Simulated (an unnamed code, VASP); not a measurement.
## MoS2: VASP beside the unnamed code

Aim: how closely do two programs agree when they are given the same cell, functional and k mesh? The cell is taken from a series of runs on this material, whose earlier steps may have relaxed, scaled, displaced or heated it; both programs get it as it stands.

Program: the unnamed code. Level of theory: plane waves, with VASP 6.6.1 beside it; PBE0 form with 50 % exact exchange. Results are calculated unless marked as measured.

### 1. The starting structure

The structure is hexagonal, space group P6_3/mmc (No. 194). Conventional cell: a = 3.169 Å, b = 3.169 Å, c = 12.324 Å, α = 90.00°, β = 90.00°, γ = 120.00°. Nearest to Mo lie 6 S at 2.41 Å. S has 3 Mo at 2.41 Å nearest. Farther neighbours and most contacts between anions are not listed.

Coordinates:

```cif
data_structure
_symmetry_space_group_name_H-M 'P6_3/mmc'
_symmetry_Int_Tables_number 194
_cell_length_a 3.1690
_cell_length_b 3.1690
_cell_length_c 12.3240
_cell_angle_alpha 90.000
_cell_angle_beta 90.000
_cell_angle_gamma 120.000
_cell_volume 107.18
loop_
_atom_site_label
_atom_site_type_symbol
_atom_site_symmetry_multiplicity
_atom_site_Wyckoff_symbol
_atom_site_fract_x
_atom_site_fract_y
_atom_site_fract_z
_atom_site_occupancy
Mo1 Mo 2 c 0.33333 0.66667 0.25000 1
S1 S 4 f 0.33333 0.66667 0.62300 1
```

### 2. VASP: G0W0 gap, PBE0 form with 50 % exact exchange

Quasiparticle shifts depend on high empty states and on the cores, so they are the hardest test of two PAW sets.

Lines of VASP's logs that name or quote its potential files are left out.

The run reads the wave functions of an earlier VASP run, which isn't shown here.

Contents of INCAR:

```
SYSTEM = MoS2
PREC = Accurate
ENCUT = 370
ISMEAR = 0
SIGMA = 0.01
LREAL = .FALSE.
LHFCALC = .TRUE.
AEXX = 0.25
GGA = PE
LASPH = .TRUE.
NBANDS = 480
PRECFOCK = Fast
ALGO = EVGW0
NELMGW = 1
ENCUTGW = 150
NOMEGA = 64
NBANDSGW = 40
LWAVE = .FALSE.
LCHARG = .FALSE.
```

Contents of POSCAR:

```
MoS2
1.0
    3.1690000000      0.0000000000      0.0000000000
   -1.5845000000      2.7444345046      0.0000000000
    0.0000000000      0.0000000000     12.3240000000
Mo S
2 4
Direct
    0.3333333333      0.6666666667      0.2500000000
    0.6666666667      0.3333333333      0.7500000000
    0.3333333333      0.6666666667      0.6230000000
    0.6666666667      0.3333333333      0.1230000000
    0.3333333333      0.6666666667      0.8770000000
    0.6666666667      0.3333333333      0.3770000000
```

Contents of KPOINTS:

```
Automatic mesh
0
Gamma
6 6 2
0 0 0
```

The projector-augmented-wave data sets are Mo_sv_GW and S_GW (PBE family, release 64).

Launch:

```
mpirun -np 8 vasp_std
```

Numbers of over 12 decimals in the logs are rounded to 6 here.

What it wrote:

```text
[banner, memory and clock lines left out]
running    8 mpi-ranks, on    1 nodes
 distrk:  each k-point on    8 cores,    1 groups
 distr:  one band on    1 cores,    8 groups

 POSCAR found type information on POSCAR MoS
 POSCAR found :  2 types and       6 ions
|                                                                             |
|           W    W    AA    RRRRR   N    N  II  N    N   GGGG   !!!           |
|           W    W   A  A   R    R  NN   N  II  NN   N  G    G  !!!           |
|           W    W  A    A  R    R  N N  N  II  N N  N  G       !!!           |
|           W WW W  AAAAAA  RRRRR   N  N N  II  N  N N  G  GGG   !            |
|           WW  WW  A    A  R   R   N   NN  II  N   NN  G    G                |
|           W    W  A    A  R    R  N    N  II  N    N   GGGG   !!!           |
|                                                                             |
|     For optimal performance we recommend to set                             |
|       NCORE = 2 up to number-of-cores-per-socket                            |
|     NCORE specifies how many cores store one orbital (NPAR=cpu/NCORE).      |
|     This setting can greatly improve the performance of VASP for DFT.       |
|     The default, NCORE=1 might be grossly inefficient on modern             |
|     multi-core architectures or massively parallel machines. Do your [...]  |
|     Unfortunately you need to use the default for GW and RPA                |
|     calculations (for HF NCORE is supported but not extensively tested      |
|     yet).                                                                   |
|                                                                             |

|                                                                             |
|           W    W    AA    RRRRR   N    N  II  N    N   GGGG   !!!           |
|           W    W   A  A   R    R  NN   N  II  NN   N  G    G  !!!           |
|           W    W  A    A  R    R  N N  N  II  N N  N  G       !!!           |
|           W WW W  AAAAAA  RRRRR   N  N N  II  N  N N  G  GGG   !            |
|           WW  WW  A    A  R   R   N   NN  II  N   NN  G    G                |
|           W    W  A    A  R    R  N    N  II  N    N   GGGG   !!!           |
|                                                                             |
|     The default for ENCUTGWSOFT is different in this version of VASP.       |
|     please manually set ENCUTGWSOFT =150 in the INCAR file.                 |
|                                                                             |

 LDA part: xc-table for (Slater+PW92), standard interpolation
 found WAVECAR, reading the header
 POSCAR, INCAR and KPOINTS ok, starting setup
 FFT: planning ... GRIDC
 FFT: planning ... GRID_SOFT
 FFT: planning ... GRID
 reading WAVECAR
 the WAVECAR file was read successfully
 initial charge from wavefunction

 The Fermi energy was updated, please check that it is located mid-gap
 values below the HOMO (VB) or above the LUMO (CB) will cause erroneous energies
 E-fermi :   7.8009

 calculate exact exchange contribution
 the WAVEDER file was read successfully
energies w=
    0.000    0.000    0.952    0.000    1.902    0.000    2.848    0.000
    3.788    0.000    4.720    0.000    5.643    0.000    6.556    0.000
    7.457    0.000    8.347    0.000    9.225    0.000   10.090    0.000
   10.944    0.000   11.787    0.000   12.619    0.000   13.441    0.000
   14.255    0.000   15.061    0.000   15.861    0.000   16.656    0.000
   17.447    0.000   18.237    0.000   19.026    0.000   19.817    0.000
   20.611    0.000   21.410    0.000   22.217    0.000   23.033    0.000
   23.861    0.000   24.704    0.000   25.563    0.000   26.443    0.000
   27.346    0.000   28.276    0.000   29.236    0.000   30.232    0.000
   31.268    0.000   32.349    0.000   33.482    0.000   34.674    0.000
   35.934    0.000   37.270    0.000   38.693    0.000   40.217    0.000
   41.857    0.000   43.631    0.000   45.559    0.000   47.669    0.000
   49.993    0.000   52.568    0.000   55.445    0.000   58.684    0.000
   62.363    0.000   66.586    0.000   71.486    0.000   77.244    0.000
   84.111    0.000   92.444    0.000  102.766    0.000  115.879    0.000
  133.077    0.000  156.596    0.000  190.647    0.000  244.244    0.000
 responsefunction array rank=     472
 LDA part: xc-table for (Slater+PW92), standard interpolation

 allocating   8 responsefunctions rank=   472
 shmem allocating  64 responsefunctions rank=   472
 response function shared by NCSHMEM nodes    1
 Doing            8  frequencies on each core in blocks of           64
NQ=   1    0.0000    0.0000    0.0000,
|.........|.........|.........|.........|.........|.........|.........|.........
 performed       2237000 updates of chi_q(r,r)
 total number of BLAS operations       3836.99 Gflops
NQ=   2    0.1667   -0.0000    0.0000,
|.........|.........|.........|.........|.........|.........|.........|.........
 performed       6240000 updates of chi_q(r,r)
 total number of BLAS operations      10009.89 Gflops
NQ=   3    0.3333   -0.0000    0.0000,
|.........|.........|.........|.........|.........|.........|.........|.........
 performed      10243000 updates of chi_q(r,r)
 total number of BLAS operations      16438.48 Gflops
NQ=   4    0.5000   -0.0000    0.0000,
|.........|.........|.........|.........|.........|.........|.........|.........
 performed      13248000 updates of chi_q(r,r)
 total number of BLAS operations      21221.02 Gflops
NQ=   5    0.1667    0.1667    0.0000,
|.........|.........|.........|.........|.........|.........|.........|.........
 performed      17251000 updates of chi_q(r,r)
 total number of BLAS operations      27226.33 Gflops
NQ=   6    0.3333    0.1667    0.0000,
|.........|.........|.........|.........|.........|.........|.........|.........
 performed      21715000 updates of chi_q(r,r)
 total number of BLAS operations      34555.70 Gflops
NQ=   7    0.3333    0.3333    0.0000,
|.........|.........|.........|.........|.........|.........|.........|.........
 performed      24336000 updates of chi_q(r,r)
 total number of BLAS operations      39090.15 Gflops
NQ=   8    0.0000    0.0000    0.5000,
|.........|.........|.........|.........|.........|.........|.........|.........
 performed      26573000 updates of chi_q(r,r)
 total number of BLAS operations      42618.69 Gflops
NQ=   9    0.1667   -0.0000    0.5000,
|.........|.........|.........|.........|.........|.........|.........|.........
 performed      30576000 updates of chi_q(r,r)
 total number of BLAS operations      49047.28 Gflops
NQ=  10    0.3333   -0.0000    0.5000,
|.........|.........|.........|.........|.........|.........|.........|.........
 performed      34579000 updates of chi_q(r,r)
 total number of BLAS operations      55248.33 Gflops
NQ=  11    0.5000   -0.0000    0.5000,
|.........|.........|.........|.........|.........|.........|.........|.........
 performed      37584000 updates of chi_q(r,r)
 total number of BLAS operations      59988.07 Gflops
NQ=  12    0.1667    0.1667    0.5000,
|.........|.........|.........|.........|.........|.........|.........|.........
 performed      41587000 updates of chi_q(r,r)
 total number of BLAS operations      65855.50 Gflops
NQ=  13    0.3333    0.1667    0.5000,
|.........|.........|.........|.........|.........|.........|.........|.........
 performed      46051000 updates of chi_q(r,r)
 total number of BLAS operations      73217.26 Gflops
NQ=  14    0.3333    0.3333    0.5000,
|.........|.........|.........|.........|.........|.........|.........|.........
 performed      48672000 updates of chi_q(r,r)
 total number of BLAS operations      77577.89 Gflops
 resolving degeneracies of screened two electron integrals

 calculate QP shifts <psi_nk| G(iteration)W_0 |psi_nk>: iteration 1
 entering main loop
```

Parts of OUTCAR (step 2):

```text
ion  position               nearest neighbor table
   1  0.333  0.667  0.250-   4 2.41   6 2.41   4 2.41   6 2.41   4 2.41   6 2.41
   2  0.667  0.333  0.750-   3 2.41   5 2.41   3 2.41   5 2.41   3 2.41   5 2.41
   3  0.333  0.667  0.623-   2 2.41   2 2.41   2 2.41
   4  0.667  0.333  0.123-   1 2.41   1 2.41   1 2.41
   5  0.333  0.667  0.877-   2 2.41   2 2.41   2 2.41
   6  0.667  0.333  0.377-   1 2.41   1 2.41   1 2.41

  LATTYP: Found a hexagonal cell.
 ALAT       =     3.1690000000
 C/A-ratio  =     3.8889239508

 Subroutine GETGRP returns: Found 24 space group operations
 (whereof 12 operations were pure point group operations)

The static configuration has the point symmetry D_3d.
 The point group associated with its full space group is D_6h.

 Found     14 irreducible k-points:

   k-points           NKPTS =     14   k-points in BZ     NKDIM =     72   number of bands    NBANDS=    480

   dimension x,y,z NGX =    20 NGY =   20 NGZ =   80
   dimension x,y,z NGXF=    40 NGYF=   40 NGZF=  160

   ENCUT  =  370.0 eV  27.19 Ry    5.21 a.u.   4.97  4.97 19.33*2*pi/ulx,y,z

   NELECT =      52.0000    total number of electrons

  energy-cutoff  :      370.00
  volume of cell :      107.18
      direct lattice vectors                 reciprocal lattice vectors
     3.169000000  0.000000000  0.000000000     0.315556958  0.182186895  0.000000000
    -1.584500000  2.744434505  0.000000000     0.000000000  0.364373789  0.000000000
     0.000000000  0.000000000 12.324000000     0.000000000  0.000000000  0.081142486

 k-points in reciprocal lattice and weights: Automatic mesh
   0.00000000  0.00000000  0.00000000       0.014
   0.16666667 -0.00000000  0.00000000       0.083
   0.33333333 -0.00000000  0.00000000       0.083
   0.50000000 -0.00000000  0.00000000       0.042
   0.16666667  0.16666667  0.00000000       0.083
   0.33333333  0.16666667  0.00000000       0.167
   0.33333333  0.33333333  0.00000000       0.028
   0.00000000  0.00000000  0.50000000       0.014
   0.16666667 -0.00000000  0.50000000       0.083
[...]
0.33333333  0.16666667  0.50000000       0.167
   0.33333333  0.33333333  0.50000000       0.028

 E-fermi :   7.8009

 QP shifts <psi_nk| G(iteration)W_0 |psi_nk>: iteration 1
 for sc-GW calculations column KS-energies equals QP-energies in previous step
 and V_xc(KS)=  KS-energies - (<T + V_ion + V_H > + <T+V_H+V_ion>^1  + <V_x>^1)
 k-point   1 :       0.0000    0.0000    0.0000
  band No.  KS-energies  QP-energies   sigma(KS)   V_xc(KS)     V^pw_x(r,r')   Z            occupation Imag(sigma)
    ...
     23       4.3822       4.7465     -16.2580     -16.7236     -17.6226       0.7825       2.0000       0.1505
     24       5.2921       5.4761     -14.5442     -14.7776     -16.3502       0.7882       2.0000       0.1633
     25       5.4504       5.8357     -15.4655     -15.9587     -16.4511       0.7812       2.0000       0.1366
     26       6.7337       7.0672     -16.3609     -16.7876     -16.9349       0.7815       2.0000       0.0931
     27      10.2639      10.1352     -14.9605     -14.7960     -10.7575       0.7828       0.0000      -0.2058
     28      10.2639      10.1352     -14.9605     -14.7960     -10.7575       0.7828       0.0000      -0.2058
     29      10.2984      10.1585     -14.8708     -14.6917     -10.6512       0.7816       0.0000      -0.2074
     30      10.2984      10.1585     -14.8708     -14.6917     -10.6512       0.7816       0.0000      -0.2074
    ...

 k-point   2 :       0.1667   -0.0000    0.0000
  band No.  KS-energies  QP-energies   sigma(KS)   V_xc(KS)     V^pw_x(r,r')   Z            occupation Imag(sigma)
    ...
     23       4.3811       4.6178     -14.5610     -14.8622     -16.3797       0.7860       2.0000       0.1733
     24       5.3256       5.5185     -14.5328     -14.7774     -16.3131       0.7889       2.0000       0.1596
     25       5.3886       5.7982     -15.7592     -16.2845     -16.8102       0.7796       2.0000       0.1398
     26       5.8741       6.2403     -15.9373     -16.4054     -16.8259       0.7823       2.0000       0.1202
     27       9.5577       9.3832     -14.5584     -14.3354     -10.5912       0.7826       0.0000      -0.1946
     28       9.9425       9.7918     -15.0237     -14.8300     -11.0310       0.7776       0.0000      -0.2061
     29      10.0264       9.9076     -15.0676     -14.9166     -10.7251       0.7868       0.0000      -0.2051
     30      10.1659      10.0031     -15.2525     -15.0426     -11.1181       0.7754       0.0000      -0.2231
    ...

 k-point   3 :       0.3333   -0.0000    0.0000
  band No.  KS-energies  QP-energies   sigma(KS)   V_xc(KS)     V^pw_x(r,r')   Z            occupation Imag(sigma)
    ...
     23       4.3516       4.5949     -14.6751     -14.9874     -16.7229       0.7792       2.0000       0.1928
     24       4.4766       4.8089     -15.4026     -15.8272     -17.1397       0.7828       2.0000       0.1723
     25       4.7114       5.1150     -15.1717     -15.6879     -16.4056       0.7819       2.0000       0.1610
     26       4.9765       5.3896     -15.5069     -16.0357     -16.6928       0.7813       2.0000       0.1515
     27       9.4375       9.3080     -15.2744     -15.1081     -11.1598       0.7788       0.0000      -0.2026
     28       9.5459       9.4696     -16.1589     -16.0603     -11.9738       0.7745       0.0000      -0.2070
     29       9.7202       9.6348     -16.2726     -16.1619     -12.0251       0.7713       0.0000      -0.2149
     30      10.2211      10.0813     -15.9925     -15.8113     -11.6233       0.7712       0.0000      -0.2405
    ...

 k-point   4 :       0.5000   -0.0000    0.0000
  band No.  KS-energies  QP-energies   sigma(KS)   V_xc(KS)     V^pw_x(r,r')   Z            occupation Imag(sigma)
    ...
     23       4.7404       4.9913     -14.7240     -15.0428     -16.4765       0.7868       2.0000       0.1647
     24       4.9575       5.2121     -14.9174     -15.2407     -16.5896       0.7877       2.0000       0.1570
     25       5.1193       5.4125     -14.4570     -14.8276     -15.6674       0.7912       2.0000       0.1409
     26       5.2653       5.6056     -15.0169     -15.4489     -16.1472       0.7878       2.0000       0.1374
     27       9.6779       9.6464     -17.3490     -17.3078     -12.8485       0.7661       0.0000      -0.2275
     28       9.7320       9.6941     -17.3495     -17.2999     -12.8223       0.7644       0.0000      -0.2307
     29      10.1234      10.0094     -16.6117     -16.4630     -12.0436       0.7669       0.0000      -0.2525
     30      10.4113      10.2924     -17.0849     -16.9289     -12.3741       0.7619       0.0000      -0.2711
    ...

[... 4 further parts left out ...]
```

This run has no spin polarisation, so a moment on Mo, if there is one, isn't seen.

### Correction: the share of exact exchange, and the frequency grid

The two programs did not start from the same functional. The comparison was meant to have 50 % exact exchange, as the headings say and as the unnamed code was given, but the INCAR of VASP's run of step 2 has AEXX = 0.25. That is a valid input, so VASP had no reason to object, and the first comparison says nothing about the programs. The ground state, the empty bands and the GW step all have to be run again with the right share.

The frequency grid is coarse too. With NOMEGA = 64 and the range left to VASP, the grid reaches 244 eV, and near 10 eV its points lie 0.87 eV apart. Unless CSHIFT is set, fewer frequencies also mean a wider broadening of the response, and a wide broadening shifts the quasiparticle levels.

The cure is more frequencies, with the end of the grid's dense part (OMEGAMAX) set by hand. CSHIFT is fixed as well, or the broadening would change with every grid. After a fresh ground state and empty bands, the GW step runs with these changes:

```diff
-AEXX = 0.25
+AEXX = 0.5
-NOMEGA = 64
+NOMEGA = 384
+MAXMEM = 1400
+OMEGAMAX = 30
+CSHIFT = 0.2
```

MAXMEM only caps each rank's memory. Started by `mpirun -np 32 vasp_std`, it gives these band edges in OUTCAR:

```text
 k-point   1 :       0.0000    0.0000    0.0000
  band No.  KS-energies  QP-energies   sigma(KS)   V_xc(KS)     V^pw_x(r,r')   Z            occupation Imag(sigma)
    ...
     26       5.9332       6.7879     -16.3301     -17.3793     -17.0419       0.8146       2.0000       0.0058
    ...
 k-point   5 :       0.1667    0.1667    0.0000
  band No.  KS-energies  QP-energies   sigma(KS)   V_xc(KS)     V^pw_x(r,r')   Z            occupation Imag(sigma)
    ...
     27       9.4255       8.7518     -14.2001     -13.3778     -10.4250       0.8193       0.0000      -0.0353
```

The series that tests it:

| run | NOMEGA | OMEGAMAX (eV) | CSHIFT (eV) | spacing near 10 eV (eV) | gap (eV) |
| --- | --- | --- | --- | --- | --- |
| first run | 64 | default | default | 0.87 | 1.666 |
| with AEXX mended | 64 | default | default | 1.37 | 2.008 |
| test | 192 | 30 | 0.4 | 0.30 | 1.972 |
| test | 192 | 30 | 0.2 | 0.30 | 1.963 |
| rerun | 384 | 30 | 0.2 | 0.15 | 1.964 |

Doubling the grid from 192 to 384 points moves the gap by 1 meV. Halving the broadening from 0.4 to 0.2 eV moves it by 9 meV. That leaves about 0.02 eV of doubt from the frequency integration. The first run was on 8 MPI ranks of Intel Xeon Platinum 8559C (Emerald Rapids), shared host. The new runs used another build of VASP 6.6.1, on 32 MPI ranks of AMD EPYC (Zen 3) in a virtual machine, shared host.

The quasiparticle gap on this mesh is 1.96 eV, not 1.67 eV: the first set-up put it 0.30 eV (15 %) too low. The smallest direct gap goes from 2.43 to 2.62 eV. The reruns keep the bands, response cutoff and k mesh of the first, so they say nothing about convergence in those.

(Part 1 of 2 ends here.)

[Lines on the potential files, build, host, timing and source positions are cut from VASP's logs without a mark.]

[Logs are printed without paths, hosts, clocks, repeated set-up lines and the standing remarks that a program may print on its own settings, such as how far it seeks lower states.]

[Hosts, paths, dates, database ids (printed as entryN), source tags and the programs' standing remarks are cut or masked in the printed files.]

[VASP runs that did not converge can be left out without a line of their own.]
